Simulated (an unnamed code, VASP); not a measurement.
# Ta (100): VASP beside the unnamed code, part 2 of 2

One calculation is typed for both programs; each brings its own data sets. How far apart do they land? The cell is taken from a series of runs on this material, whose earlier steps may have relaxed, scaled, displaced or heated it; both programs get it as it stands.

VASP 6.6.1 and the unnamed code.

So far: The structure; VASP: single point, PBEsol; the unnamed code: single point, PBEsol; Differences; the unnamed code: single point, RPBE.

## Step 6: VASP: single point, RPBE

Level of this step: RPBE; plane waves and PAW (Ta_pv) (VASP).

The same cell, functional, mesh and smearing now go to VASP, with its own data sets.

INCAR

```
SYSTEM = Ta
PREC = Accurate
ENCUT = 400
EDIFF = 1E-06
NELM = 120
ISMEAR = -1
SIGMA = 0.1
LREAL = .FALSE.
ALGO = Normal
GGA = RP
NBANDS = 47
LASPH = .TRUE.
LORBIT = 11
LWAVE = .FALSE.
LCHARG = .FALSE.
ISIF = 2
LDIPOL = .TRUE.
IDIPOL = 3
DIPOL = 0.5 0.5 0.5
LVHAR = .TRUE.
GGA_COMPAT = .FALSE.
NELMDL = -8
KPAR = 2
```

POSCAR

```
Ta
1.0
    3.3100000000      0.0000000000      0.0000000000
    0.0000000000      3.3100000000      0.0000000000
    0.0000000000      0.0000000000     27.9300000000
Ta
7
Direct
    0.0000000000      0.0000000000      0.3222341568
    0.5000000000      0.5000000000      0.3814894379
    0.0000000000      0.0000000000      0.4407447189
    0.5000000000      0.5000000000      0.5000000000
    0.0000000000      0.0000000000      0.5592552811
    0.5000000000      0.5000000000      0.6185105621
    0.0000000000      0.0000000000      0.6777658432
```

KPOINTS

```
Automatic mesh
0
Gamma
12 12 1
0 0 0
```

The projector-augmented-wave data sets are Ta_pv (PBE family, release 64).

Command:

```bash
mpirun -np 2 vasp_std
```

Numbers of over 12 decimals in the logs are rounded to 6 here.

The program printed:

```text
[banner, memory and clock lines left out]
running    2 mpi-ranks, on    1 nodes
[...]
[... a notice as in an earlier step ...]

 LDA part: xc-table for (Slater+PW92), standard interpolation
 POSCAR, INCAR and KPOINTS ok, starting setup
[...]
entering main loop
       N       E                     dE             d eps       ncg     rms          rms(c)
DAV:   1     0.584840924083E+03    0.58484E+03   -0.39489E+04  3320   0.120E+03
DAV:   2    -0.553413429525E+02   -0.64018E+03   -0.62483E+03  3078   0.362E+02
DAV:   3    -0.832340734213E+02   -0.27893E+02   -0.26858E+02  3420   0.650E+01
DAV:   4    -0.844207477216E+02   -0.11867E+01   -0.11659E+01  3672   0.115E+01
[...]
DAV:  27    -0.758571769661E+02   -0.11168E-04   -0.30737E-06  1942   0.384E-03    0.152E-03
DAV:  28    -0.758571787288E+02   -0.17626E-05   -0.68469E-07  1882   0.268E-03    0.405E-04
DAV:  29    -0.758571790563E+02   -0.32750E-06   -0.73454E-08  1660   0.101E-03
   1 F= -.75857179E+02 E0= -.75734571E+02  d E =-.245217E+00
```

From OUTCAR (step 6):

```text
  Total       -3.1103825     -3.1103825     -0.8897041      0.0000000      0.0000000     -0.0000000
  in kB      -16.2853634    -16.2853634     -4.6583191      0.0000000      0.0000000     -0.0000000
  external PRESSURE =     -12.4096820 kB  Pullay stress =       0.0000000 kB

 POSITION                                       TOTAL-FORCE (eV/Angst)
 -----------------------------------------------------------------------------------
      0.00000      0.00000      9.00000        -0.000000      0.000000      0.962062
      1.65500      1.65500     10.65500         0.000000     -0.000000     -1.146541
      0.00000      0.00000     12.31000         0.000000      0.000000     -0.349021
      1.65500      1.65500     13.96500         0.000000     -0.000000      0.000000
      0.00000      0.00000     15.62000         0.000000     -0.000000      0.349021
      1.65500      1.65500     17.27500         0.000000     -0.000000      1.146541
      0.00000      0.00000     18.93000         0.000000      0.000000     -0.962062
 -----------------------------------------------------------------------------------
    total drift:                                0.000000     -0.000000     -0.000000

  FREE ENERGIE OF THE ION-ELECTRON SYSTEM (eV)
  ---------------------------------------------------
  free  energy   TOTEN  =       -75.8571790563 eV

  energy  without entropy=      -75.6119621285  energy(sigma->0) =      -75.73457059

[... 2 parts as in an earlier step ...]

[... 1 further part left out ...]
[key lines of the parts left out:]
E-fermi :   0.2718
```

## Step 7: Differences

What differs besides the data sets and the points named for the pairs above, as far as they apply: the data sets hold 91 valence electrons in the unnamed code (on its default PAW (the set named soft_2) files) and 77 in VASP. Total energies have different zeros and are not compared.

Both answers:

```csv
quantity,unnamed code,VASP,difference
"work function, lower of the two faces (eV)",3.87,3.87,0.00
"work function, higher of the two faces (eV)",3.87,3.87,0.00
```

Where the cell holds vacuum, a pressure given here is an average over it and none of the material.

## Step 8: unnamed code: single point, r2SCAN

With cell and atoms fixed, the geometry can't cause a difference; cores, projectors, grids and the points listed under the comparison can.

The cell is taken from a series of runs on this material, whose earlier steps may have relaxed, scaled, displaced or heated it; both programs get it as it stands.

input.yaml

```yaml
crystal:
  lattice:
    - [3.31, 0.0, 0.0]
    - [0.0, 3.31, 0.0]
    - [0.0, 0.0, 27.93]
  atoms:
    - { symbol: Ta, position: [0.0, 0.0, 0.3222341568] }
    - { symbol: Ta, position: [0.5, 0.5, 0.3814894379] }
    - { symbol: Ta, position: [0.0, 0.0, 0.4407447189] }
    - { symbol: Ta, position: [0.5, 0.5, 0.5] }
    - { symbol: Ta, position: [0.0, 0.0, 0.5592552811] }
    - { symbol: Ta, position: [0.5, 0.5, 0.6185105621] }
    - { symbol: Ta, position: [0.0, 0.0, 0.6777658432] }
kpoints:
  mp_grid: { grid: [12, 12, 1] }
hamiltonian:
  xc: r2scan
scf:
  occupations: { method: fermi_dirac, width: 0.1 }
  convergence: { dr2_threshold: 1.0e-09 }
efield:
  axis: 3
  dipole_correction: true
  ramp_position: 0.97
  ramp_width: 0.06
output:
  write_potential: true
  write_density: true
  volumetric_format: npy
```

Command:

```bash
dft run input.yaml --threads 2 --pin off --max-ram 3072MiB --backend cpu --events-out ev --progress --plain --runs-dir out
```

The program printed:

```text
[...]
Crystal: 7 atoms, lattice volume = 306.004 Å³
Basis set: ecut = 500 eV, 7741 PW (Γ), exchange–correlation on 100×100×864 points (64 copies of the dense FFT grid, shifted against one another)
Bands: 55, of which v1, the nominal top of the filled ones, is band 46 counted from 1 (45 counted from 0)
Symmetry: 8 space group operations
k-points: 28 of 144
[...]
k-point 0: bands = [... 42 lower, 6.0416, 6.0416, 6.1166, 6.1166, 6.2794, 6.2794, 6.3883, 6.7496, ... 5 higher]
  k-point 1: bands = [... 42 lower, 5.8181, 5.8534, 6.1068, 6.1232, 6.2098, 6.2374, 6.2413, 6.6211, ... 5 higher]
  k-point 2: bands = [... 42 lower, 5.3819, 5.4848, 5.6745, 5.8737, 5.9570, 6.4836, 6.4962, 6.5707, ... 5 higher]
  k-point 27: bands = [... 42 lower, 4.1762, 4.9732, 4.9732, 6.0775, 6.0775, 7.7132, 7.7132, 7.8416, ... 5 higher]
[key lines of the parts left out:]
SCF converged after 10 iterations
Free energy (F): -69606.293840 eV
Fermi energy:    5.507894 eV
Dipole field:    D = 0.000003 V/Å  (p = 0.000005 e·Å, saw-weighted, corrected)
Work function:   Φ+ = 4.0310 eV   Φ− = 4.0311 eV
```

Elapsed: 2.4 min, on 2 threads of Arm Neoverse N1, shared host.

## Step 9: VASP: single point, r2SCAN

The same cell, functional, mesh and smearing now go to VASP, with its own data sets.

INCAR

```
SYSTEM = Ta
PREC = Accurate
ENCUT = 440
EDIFF = 1E-06
NELM = 300
ISMEAR = -1
SIGMA = 0.1
LREAL = .FALSE.
ALGO = Normal
METAGGA = R2SCAN
LASPH = .TRUE.
NBANDS = 47
LORBIT = 11
LWAVE = .FALSE.
LCHARG = .FALSE.
ISIF = 2
LDIPOL = .TRUE.
IDIPOL = 3
DIPOL = 0.5 0.5 0.5
LVHAR = .TRUE.
GGA_COMPAT = .FALSE.
NELMDL = -8
LMIXTAU = .TRUE.
KPAR = 2
AMIX = 0.1
BMIX = 1E-04
```

POSCAR is that of step 6.

KPOINTS is that of step 6.

Command:

```bash
mpirun -np 2 vasp_std
```

The program printed:

```text
[banner, memory and clock lines left out]
running    2 mpi-ranks, on    1 nodes
[...]
[... a notice as in an earlier step ...]

 LDA part: xc-table for (None), standard interpolation
 POSCAR, INCAR and KPOINTS ok, starting setup
[...]
entering main loop
       N       E                     dE             d eps       ncg     rms          rms(c)
DAV:   1     0.351384136322E+03    0.35138E+03   -0.41590E+04  3312   0.131E+03
DAV:   2    -0.335641509860E+03   -0.68703E+03   -0.67238E+03  3065   0.384E+02
DAV:   3    -0.364133002886E+03   -0.28491E+02   -0.27493E+02  3467   0.680E+01
DAV:   4    -0.365301951615E+03   -0.11689E+01   -0.11547E+01  3616   0.119E+01
[...]
DAV:  29    -0.336180202112E+03   -0.16127E-04   -0.71315E-06  2945   0.123E-02    0.167E-02
DAV:  30    -0.336180209201E+03   -0.70885E-05   -0.11494E-05  2697   0.184E-02    0.101E-02
DAV:  31    -0.336180208373E+03    0.82746E-06   -0.36573E-06  2584   0.964E-03
   1 F= -.33618021E+03 E0= -.33607066E+03  d E =-.219089E+00
```

Parts of OUTCAR (step 9):

```text
  Total       -7.6314073     -7.6314073     -4.8498709      0.0000000      0.0000000      0.0000000
  in kB      -39.9565783    -39.9565783    -25.3929898      0.0000000      0.0000000      0.0000000
  external PRESSURE =     -35.1020488 kB  Pullay stress =       0.0000000 kB

 POSITION                                       TOTAL-FORCE (eV/Angst)
 -----------------------------------------------------------------------------------
      0.00000      0.00000      9.00000        -0.000000     -0.000000      1.412261
      1.65500      1.65500     10.65500         0.000000     -0.000000     -1.201540
      0.00000      0.00000     12.31000         0.000000      0.000000     -0.376112
      1.65500      1.65500     13.96500         0.000000      0.000000      0.000000
      0.00000      0.00000     15.62000         0.000000      0.000000      0.376112
      1.65500      1.65500     17.27500         0.000000     -0.000000      1.201540
      0.00000      0.00000     18.93000         0.000000     -0.000000     -1.412261
 -----------------------------------------------------------------------------------
    total drift:                                0.000000     -0.000000     -0.000000

  FREE ENERGIE OF THE ION-ELECTRON SYSTEM (eV)
  ---------------------------------------------------
  free  energy   TOTEN  =      -336.1802083732 eV

  energy  without entropy=     -335.9611189801  energy(sigma->0) =     -336.07066368

[... 1 part as in an earlier step ...]

[... 2 further parts left out ...]
[key lines of the parts left out:]
E-fermi :   0.0828
```

## Step 10: Differences

What differs besides the data sets and the points named for the pairs above, as far as they apply: VASP keeps PBE cores, the unnamed code makes them for the functional; the data sets hold 91 valence electrons in the unnamed code (on its default PAW (the set named soft_2) files) and 77 in VASP; the cutoff is 500 eV in the unnamed code and 440 eV in VASP. Total energies have different zeros and are not compared.

Compared:

```csv
quantity,unnamed code,VASP,difference
"work function, lower of the two faces (eV)",4.03,4.03,0.00
"work function, higher of the two faces (eV)",4.03,4.03,0.00
```

Where the cell holds vacuum, a pressure given here is an average over it and none of the material.

## Step 11: Summary of results

| Property | Result |
| --- | --- |
| difference in work function, lower of the two faces (single point, PBEsol) | -3.0e-5 eV |
| difference in work function, lower of the two faces (single point, RPBE) | -6.1e-4 eV |
| difference in work function, lower of the two faces (single point, r2SCAN) | -1.9e-4 eV |

What this shows: The difference in work function, lower of the two faces is -3.0e-5 eV (single point, PBEsol). The data sets hold unlike numbers of valence electrons (91 in the unnamed code and 77 in VASP), so part of the differences may come from the potentials. VASP runs on this material, other cells and data sets included, that failed, at least at their first try: single point, r2SCAN (not converged). 1 further pair of this series is not shown here. Such differences can come from data sets, numerical settings and the points named under the comparisons, not from the functional's error against experiment.

[Lines on the potential files, build, host, timing and source positions are cut from VASP's logs without a mark.]

[Logs are printed without paths, hosts, clocks, repeated set-up lines and the standing remarks that a program may print on its own settings, such as how far it seeks lower states.]

[Hosts, paths, dates, database ids (printed as entryN), source tags and the programs' standing remarks are cut or masked in the printed files.]

[VASP runs that did not converge can be left out without a line of their own.]
